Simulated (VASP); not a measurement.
Fe:

```
Fe
1.0
     2.46063    0.00000    0.00000
    -1.23031    2.13097    0.00000
     0.00000    0.00000   11.66971
Fe
6
Direct
  0.00000 0.00000 0.00000
  0.33333 0.66667 0.16667
  0.66667 0.33333 0.33333
  0.00000 0.00000 0.50000
  0.66667 0.33333 0.66667
  0.33333 0.66667 0.83333
```

This isn't the form of Fe at room conditions, which is bcc.

| Item | Value |
| --- | --- |
| Program | VASP 6.6.1 |
| Task | relaxation of cell and atoms |
| Functional | PBE |
| Potentials or basis | VASP PAW PBE potentials, release 64 (Fe) |
| Cutoff | 600 eV |
| k mesh | 21 × 21 × 4 |
| Occupations | gaussian, width 0.1 eV |
| Spin | no spin polarisation |

At the start: pressure 0.8 GPa; volume 10.20 Å³/atom.

Q: How do energy, volume and symmetry change on relaxing?

A: Over 12 steps the energy falls by 12.1 meV/atom and the volume is 10.23 Å³/atom (+0.3 %); space group P6_3/mmc (No. 194, to 0.1 Å) before and after.

The path:
| step | energy change (eV) | largest force (eV/Å) | pressure (GPa) | volume (Å³) |
| --- | --- | --- | --- | --- |
| 1 | 0.0000 | 0.6044 | 0.80 | 61.19 |
| 2 | -0.0600 | 0.1196 | -1.37 | 61.62 |
| 3 | -0.0637 | 0.1872 | -1.14 | 61.56 |
| 4 | -0.0691 | 0.0150 | 1.79 | 60.98 |
| 5 | -0.0697 | 0.0590 | 1.02 | 61.12 |
| 6 | -0.0708 | 0.0234 | -0.51 | 61.46 |
| 7 | -0.0717 | 0.0096 | 0.06 | 61.34 |
| 8 | -0.0727 | 0.0151 | 0.02 | 61.35 |
| 9 | -0.0726 | 0.0022 | -0.20 | 61.41 |
| 10 | -0.0727 | 0.0131 | 0.01 | 61.36 |
| 11 | -0.0727 | 0.0114 | -0.02 | 61.36 |
| 12 | -0.0727 | 0.0001 | -0.05 | 61.37 |

Final structure:
```
CELL_PARAMETERS angstrom
2.44654 0.00000 0.00000
-1.22327 2.11876 0.00000
0.00000 0.00000 11.83951
ATOMIC_POSITIONS crystal
Fe 0.00000 0.00000 0.00000
Fe 0.33333 0.66667 0.16333
Fe 0.66667 0.33333 0.33667
Fe 0.00000 0.00000 0.50000
Fe 0.66667 0.33333 0.66333
Fe 0.33333 0.66667 0.83667
```

Caveat: the highest band isn't always empty, so the run may have too few bands; the run has no spin polarisation.

The PBE cell relaxation behind this (6 atoms in its input) took 45 min of wall time on one MPI rank of AMD EPYC 9R45 (Zen 5). The command was `mpirun -np 1 vasp_std > vasp.out`. The host was shared with other jobs, which can slow a run.

Follow-up:

There is a warning in the output of the VASP run above:

```
Your highest band is occupied at some k-points! Unless you are
performing a calculation for an insulator or semiconductor, without
unoccupied bands, you have included TOO FEW BANDS!! Please increase
the parameter NBANDS in file INCAR to ensure that the highest band
is unoccupied at all k-points. It is always recommended to include
a few unoccupied bands to accelerate the convergence of
molecular-dynamics runs (even for insulators or semiconductors),
since the presence of unoccupied bands improves wavefunction
prediction and helps to suppress 'band-crossings'.
```

With 28 bands the highest one wasn't always empty. A run without an empty band can't tell whether further states should be occupied, and if they should, its results are off.

The run was repeated with this line in the INCAR, and nothing else changed:

```
NBANDS = 40
```

The warning no longer appears.

|  | first run | second run |
| --- | --- | --- |
| relaxed volume per atom (Å³) | 10.23 | 10.23 |
| relaxed length of the first cell vector (Å) | 2.447 | 2.447 |
| relaxed length of the third cell vector (Å) | 11.840 | 11.840 |

Here the values hardly move, which could only be known by checking.

Both runs used VASP 6.6.1, the later one in a build with local bug fixes. The second took 56 min on one core of an Intel Xeon Platinum 8375C, on a shared host.
